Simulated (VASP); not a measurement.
# A vacancy on the O site in a supercell of HfO2, part 3 of 9

Wanted: what a vacancy on the O site costs in HfO2 and how the lattice relaxes round it. The start is a cell from a database of measured crystal structures.

VASP 6.6.1, plane waves and PAW; the level of theory is named at each step.

So far. Step 2 (Relaxing the host crystal): The run ended after 13 ionic steps, 0.069 eV below its first step, once forces and stress met EDIFFG = -0.03.

## Step 3: Screening in the host (continued)

Level of this step: PBEsol; plane waves and PAW (Hf, O) (VASP).

From OUTCAR (step 3):

```text
  LATTYP: Found a simple monoclinic cell.
 ALAT       =     5.0889180026
 B/A-ratio  =     1.0130037678
 C/A-ratio  =     1.0318941712
 COS(beta)  =    -0.1719750871

 Found     39 irreducible k-points:

   k-points           NKPTS =     39   k-points in BZ     NKDIM =     39   number of bands    NBANDS=     44

   dimension x,y,z NGX =    36 NGY =   36 NGZ =   36
   dimension x,y,z NGXF=    72 NGYF=   72 NGZF=   72

   ENCUT  =  400.0 eV  29.40 Ry    5.42 a.u.   8.30  8.41  8.56*2*pi/ulx,y,z

   NELECT =      64.0000    total number of electrons

  Total       -5.0142417     -4.9915628     -4.6808218      0.0000000      0.0000000      0.0865752
  in kB      -59.1987277    -58.9309785    -55.2623330      0.0000000      0.0000000      1.0221168
  external PRESSURE =     -57.7973464 kB  Pullay stress =       0.0000000 kB

  energy-cutoff  :      400.00
  volume of cell :      135.71
      direct lattice vectors                 reciprocal lattice vectors
     5.088860568  0.000000000 -0.024177663     0.196666193  0.000000000  0.033371147
     0.000000000  5.155093111  0.000000000     0.000000000  0.193982917  0.000000000
    -0.878492569  0.000000000  5.177220583     0.000918433  0.000000000  0.193309677

 POSITION                                       TOTAL-FORCE (eV/Angst)
 -----------------------------------------------------------------------------------
      0.79086      2.35376      3.65444        -0.002331      0.023360     -0.000023
      2.98026      4.93130      4.08721         0.002331      0.023360      0.000023
      3.41951      2.80134      1.49860         0.002331     -0.023360      0.000023
      1.23010      0.22379      1.06583        -0.002331     -0.023360     -0.000023
     -0.38944      0.85673      4.36556         0.014444     -0.007744     -0.030173
      4.16056      3.43428      3.37610        -0.014444     -0.007744      0.030173
      4.59981      4.29836      0.78749        -0.014444      0.007744      0.030173
      0.04980      1.72082      1.77695         0.014444      0.007744     -0.030173
      1.41445      3.82565      5.06945        -0.005809      0.018671      0.004091
      2.35667      1.24810      2.67220         0.005809      0.018671     -0.004091
      2.79592      1.32944      0.08359         0.005809     -0.018671     -0.004091
      1.85370      3.90699      2.48084        -0.005809     -0.018671      0.004091
 -----------------------------------------------------------------------------------
    total drift:                               -0.000000     -0.000000      0.000000

 MACROSCOPIC STATIC DIELECTRIC TENSOR (including local field effects in DFT)
 ------------------------------------------------------
           4.831488     0.000000     0.126914
           0.000000     4.827848     0.000000
           0.126914     0.000000     4.558403
 ------------------------------------------------------

 PIEZOELECTRIC TENSOR (including local field effects)  for field in x, y, z        (C/m^2)
          XX          YY          ZZ          XY          YZ          ZX
  --------------------------------------------------------------------------------
  x     0.00000     0.00000     0.00000     0.00000     0.00000     0.00000
  y     0.00000     0.00000     0.00000     0.00000     0.00000     0.00000
  z     0.00000     0.00000     0.00000     0.00000     0.00000     0.00000

 BORN EFFECTIVE CHARGES (including local field effects) (in |e|, cummulative output)
 ---------------------------------------------------------------------------------
 ion    1
    1     5.33054     0.37337     0.21206
    2     0.15709     5.29055    -0.18587
    3     0.22559    -0.35797     4.82062
 ion    2
    1     5.33054    -0.37337     0.21206
    2    -0.15709     5.29055     0.18587
    3     0.22559     0.35797     4.82062
 ion    3
    1     5.33054     0.37337     0.21206
    2     0.15709     5.29055    -0.18587
    3     0.22559    -0.35797     4.82062
 ion    4
    1     5.33054    -0.37337     0.21206
    2    -0.15709     5.29055     0.18587
    3     0.22559     0.35797     4.82062
 ion    5
    1    -2.94495    -1.04702    -0.21195
    2    -1.28194    -2.57947     0.66157
    3    -0.18333     0.67620    -2.28054
 ion    6
    1    -2.94495     1.04702    -0.21195
    2     1.28194    -2.57947    -0.66157
    3    -0.18333    -0.67620    -2.28054
 ion    7
    1    -2.94495    -1.04702    -0.21195
    2    -1.28194    -2.57947     0.66157
    3    -0.18333     0.67620    -2.28054
 ion    8
    1    -2.94495     1.04702    -0.21195
    2     1.28194    -2.57947    -0.66157
    3    -0.18333    -0.67620    -2.28054
 ion    9
    1    -2.38559    -0.10432    -0.00011
    2    -0.17095    -2.71108    -0.34211
    3    -0.04226    -0.40776    -2.54008
 ion   10
    1    -2.38559     0.10432    -0.00011
[...]
2     0.17095    -2.71108     0.34211
    3    -0.04226     0.40776    -2.54008

 Eigenvectors and eigenvalues of the dynamical matrix
 ----------------------------------------------------

   1 f  =   23.438651 THz   147.269388 2PiTHz  781.829245 cm-1    96.934429 meV
             X         Y         Z           dx          dy          dz
      0.790858  2.353757  3.654440    -0.032541   -0.021866    0.010335
      2.980264  4.931304  4.087213    -0.032541    0.021866    0.010335
[...]
X         Y         Z           dx          dy          dz
      0.790858  2.353757  3.654440    -0.000804   -0.000290    0.022032
      2.980264  4.931304  4.087213     0.000804   -0.000290   -0.022032
      3.419510  2.801336  1.498603    -0.000804   -0.000290    0.022032
      1.230104  0.223789  1.065830     0.000804   -0.000290   -0.022032
     -0.389442  0.856731  4.365556     0.030452   -0.070848    0.224746
      4.160564  3.434277  3.376097    -0.030452   -0.070848   -0.224746
      4.599810  4.298363  0.787487     0.030452   -0.070848    0.224746
      0.049804  1.720816  1.776946    -0.030452   -0.070848   -0.224746
      1.414450  3.825651  5.069450    -0.055349    0.071837    0.429921
      2.356672  1.248104  2.672203     0.055349    0.071837   -0.429921
      2.795918  1.329442  0.083593    -0.055349    0.071837    0.429921
      1.853696  3.906989  2.480840     0.055349    0.071837   -0.429921

   5 f  =   18.970231 THz   119.193477 2PiTHz  632.778795 cm-1    78.454536 meV
             X         Y         Z           dx          dy          dz
      0.790858  2.353757  3.654440    -0.024469   -0.007751   -0.001998
      2.980264  4.931304  4.087213    -0.024469    0.007751   -0.001998
      3.419510  2.801336  1.498603     0.024469    0.007751    0.001998
      1.230104  0.223789  1.065830     0.024469   -0.007751    0.001998
     -0.389442  0.856731  4.365556     0.187068    0.073648    0.055299
      4.160564  3.434277  3.376097     0.187068   -0.073648    0.055299
      4.599810  4.298363  0.787487    -0.187068   -0.073648   -0.055299
      0.049804  1.720816  1.776946    -0.187068    0.073648   -0.055299
      1.414450  3.825651  5.069450     0.089619    0.373177    0.242008
      2.356672  1.248104  2.672203     0.089619   -0.373177    0.242008
      2.795918  1.329442  0.083593    -0.089619   -0.373177   -0.242008
      1.853696  3.906989  2.480840    -0.089619    0.373177   -0.242008

   6 f  =   18.204295 THz   114.380956 2PiTHz  607.229904 cm-1    75.286879 meV
             X         Y         Z           dx          dy          dz
      0.790858  2.353757  3.654440    -0.016685    0.037903   -0.034466
      2.980264  4.931304  4.087213     0.016685    0.037903    0.034466
      3.419510  2.801336  1.498603    -0.016685    0.037903   -0.034466
      1.230104  0.223789  1.065830     0.016685    0.037903    0.034466
     -0.389442  0.856731  4.365556    -0.398343   -0.211279   -0.103454
      4.160564  3.434277  3.376097     0.398343   -0.211279    0.103454
      4.599810  4.298363  0.787487    -0.398343   -0.211279   -0.103454
      0.049804  1.720816  1.776946     0.398343   -0.211279    0.103454
      1.414450  3.825651  5.069450     0.151438    0.084645    0.054593
      2.356672  1.248104  2.672203    -0.151438    0.084645   -0.054593
      2.795918  1.329442  0.083593     0.151438    0.084645    0.054593
      1.853696  3.906989  2.480840    -0.151438    0.084645   -0.054593

   7 f  =   17.198487 THz   108.061278 2PiTHz  573.679762 cm-1    71.127193 meV
             X         Y         Z           dx          dy          dz
      0.790858  2.353757  3.654440    -0.008841    0.007954    0.028744
      2.980264  4.931304  4.087213     0.008841    0.007954   -0.028744
      3.419510  2.801336  1.498603     0.008841   -0.007954   -0.028744
      1.230104  0.223789  1.065830    -0.008841   -0.007954    0.028744
     -0.389442  0.856731  4.365556     0.092926    0.113373   -0.015722
      4.160564  3.434277  3.376097    -0.092926    0.113373    0.015722
      4.599810  4.298363  0.787487    -0.092926   -0.113373    0.015722
      0.049804  1.720816  1.776946     0.092926   -0.113373   -0.015722
      1.414450  3.825651  5.069450    -0.026653   -0.472481   -0.057863
      2.356672  1.248104  2.672203     0.026653   -0.472481    0.057863
      2.795918  1.329442  0.083593     0.026653    0.472481    0.057863
      1.853696  3.906989  2.480840    -0.026653    0.472481   -0.057863

   8 f  =   16.604769 THz   104.330842 2PiTHz  553.875480 cm-1    68.671776 meV
             X         Y         Z           dx          dy          dz
      0.790858  2.353757  3.654440     0.021183   -0.015435   -0.021387
      2.980264  4.931304  4.087213     0.021183    0.015435   -0.021387
      3.419510  2.801336  1.498603    -0.021183    0.015435    0.021387
      1.230104  0.223789  1.065830    -0.021183   -0.015435    0.021387
     -0.389442  0.856731  4.365556    -0.051426   -0.021358    0.087412
      4.160564  3.434277  3.376097    -0.051426    0.021358    0.087412
      4.599810  4.298363  0.787487     0.051426    0.021358   -0.087412
      0.049804  1.720816  1.776946     0.051426   -0.021358   -0.087412
      1.414450  3.825651  5.069450    -0.117425   -0.224323    0.417139
    [... 421 further lines ...]
      2.795918  1.329442  0.083593     0.107228    0.000154    0.086443
      1.853696  3.906989  2.480840     0.107228   -0.000154    0.086443

 MACROSCOPIC STATIC DIELECTRIC TENSOR IONIC CONTRIBUTION
 ------------------------------------------------------
          13.898489     0.000000     0.802666
           0.000000    12.184911    -0.000000
           0.802666    -0.000000     9.626823
 ------------------------------------------------------

 ELASTIC MODULI CONTR FROM IONIC RELAXATION (kBar)
 Direction    XX          YY          ZZ          XY          YZ          ZX
 --------------------------------------------------------------------------------
 XX       -1094.8818     -9.8291   -579.2720      0.0000     -0.0000    -22.3979
 YY          -9.8291   -196.5717    161.2901     -0.0000      0.0000    -70.6119
 ZZ        -579.2720    161.2901  -1514.1146      0.0000     -0.0000     60.5213
 XY           0.0000     -0.0000     -0.0000   -423.7773    105.2374     -0.0000
 YZ          -0.0000      0.0000     -0.0000    105.2374   -237.1395      0.0000
 ZX         -22.3979    -70.6119     60.5213     -0.0000      0.0000   -256.4272
 --------------------------------------------------------------------------------

 PIEZOELECTRIC TENSOR IONIC CONTR  for field in x, y, z        (C/m^2)
          XX          YY          ZZ          XY          YZ          ZX
  --------------------------------------------------------------------------------
  x    -0.00000    -0.00000    -0.00000     0.00000    -0.00000    -0.00000
  y     0.00000     0.00000     0.00000    -0.00000    -0.00000    -0.00000
  z     0.00000    -0.00000     0.00000     0.00000    -0.00000    -0.00000

[... 2 parts as in an earlier step ...]

[... 3 further parts left out ...]
```

Energies printed during the response cycles are not total energies of the cell.

This step gave:

* pressure of the cell: -5.780 GPa
* largest force of the cell: 0.03434 eV/Å
* Fermi energy: 3.666 eV
* gap on the k-mesh: 3.951 eV
* least direct gap on the k-mesh: 4.038 eV

Electronic dielectric tensor with local fields:

```
4.83 0.00 0.13
0.00 4.83 0.00
0.13 0.00 4.56
```

Ionic part of the static dielectric tensor:

```
13.90  0.00  0.80
 0.00 12.18  0.00
 0.80  0.00  9.63
```

Born effective charge (e), principal values of the symmetric part by kind of site:

| atom | atoms with these values | low | middle | high | mean |
| --- | --- | --- | --- | --- | --- |
| Hf1 | 4 | 4.57 | 5.30 | 5.58 | 5.15 |
| O5 | 4 | -3.99 | -2.61 | -1.20 | -2.60 |
| O9 | 4 | -3.03 | -2.39 | -2.21 | -2.55 |

In full for Hf1:

```
 5.33  0.37  0.21
 0.16  5.29 -0.19
 0.23 -0.36  4.82
```

Infrared lines, with heights relative to the strongest:

| position (cm⁻¹) | squared mode dipole, relative |
| --- | --- |
| 134 | 0.1 |
| 185 | 1.7 |
| 239 | 38 |
| 255 | 1.6 |
| 257 | 26 |
| 332 | 100 |
| 346 | 70 |
| 360 | 73 |
| 401 | 87 |
| 416 | 56 |
| 516 | 27 |
| 518 | 38 |
| 607 | 27 |
| 664 | 0.1 |
| 741 | 31 |

The electrons screen with a mean of 4.74 and the ions add 11.90; the sum enters the correction.

Wall times in the study that this comes from, which may hold more runs than are used here (VASP), all on 8 MPI ranks of AMD EPYC 7R13 (Zen 3), shared host:

| run | level | formula | atoms | charge | k-mesh | cutoff | wall time |
| --- | --- | --- | --- | --- | --- | --- | --- |
| cell relaxation | PBEsol | HfO2 | 12 | 0 | 3×3×3 | 520 eV | 41 s |
| DFPT phonons and dielectric response | PBEsol | HfO2 | 12 | 0 | 5×5×5 | 400 eV | 23 min |
| SCF | PBEsol | HfO2 | 48 | 0 | 2×2×2 | 400 eV | 94 s |
| relaxation of atoms | PBEsol, spin-polarised | O | 2 | 0 | 1×1×1 | 400 eV | 22 s |
| cell relaxation | PBEsol | Hf | 2 | 0 | 10×10×5 | 400 eV | 6.8 s |
| relaxation of atoms | PBEsol | Hf16O31 | 47 | 0 | 2×2×2 | 400 eV | 20 min |
| partial density | PBEsol | Hf16O31 | 47 | 0 | 2×2×2 | 400 eV | 3.4 s |
| relaxation of atoms | PBEsol | Hf16O31 | 47 | +2 | 2×2×2 | 400 eV | 4.7 min |
| partial density | PBEsol | Hf16O31 | 47 | +2 | 2×2×2 | 400 eV | 6.6 s |

Unfinished runs aren't counted, among them the first leg of a relaxation that had to be continued: 17 min for Hf16O31.

(Continued in part 4 of 9.)

[Lines on the potential files, build, host, timing and source positions are cut from VASP's logs without a mark.]

[Logs are printed without paths, hosts, clocks, repeated set-up lines and the standing remarks that a program may print on its own settings, such as how far it seeks lower states.]

[Hosts, paths, dates, database ids (printed as entryN), source tags and the programs' standing remarks are cut or masked in the printed files.]

[Runs that stopped without an error message from VASP are left out.]

[In band tables of VASP the shares of atoms and orbitals are scaled to a sum of 1 inside the atoms' spheres.]
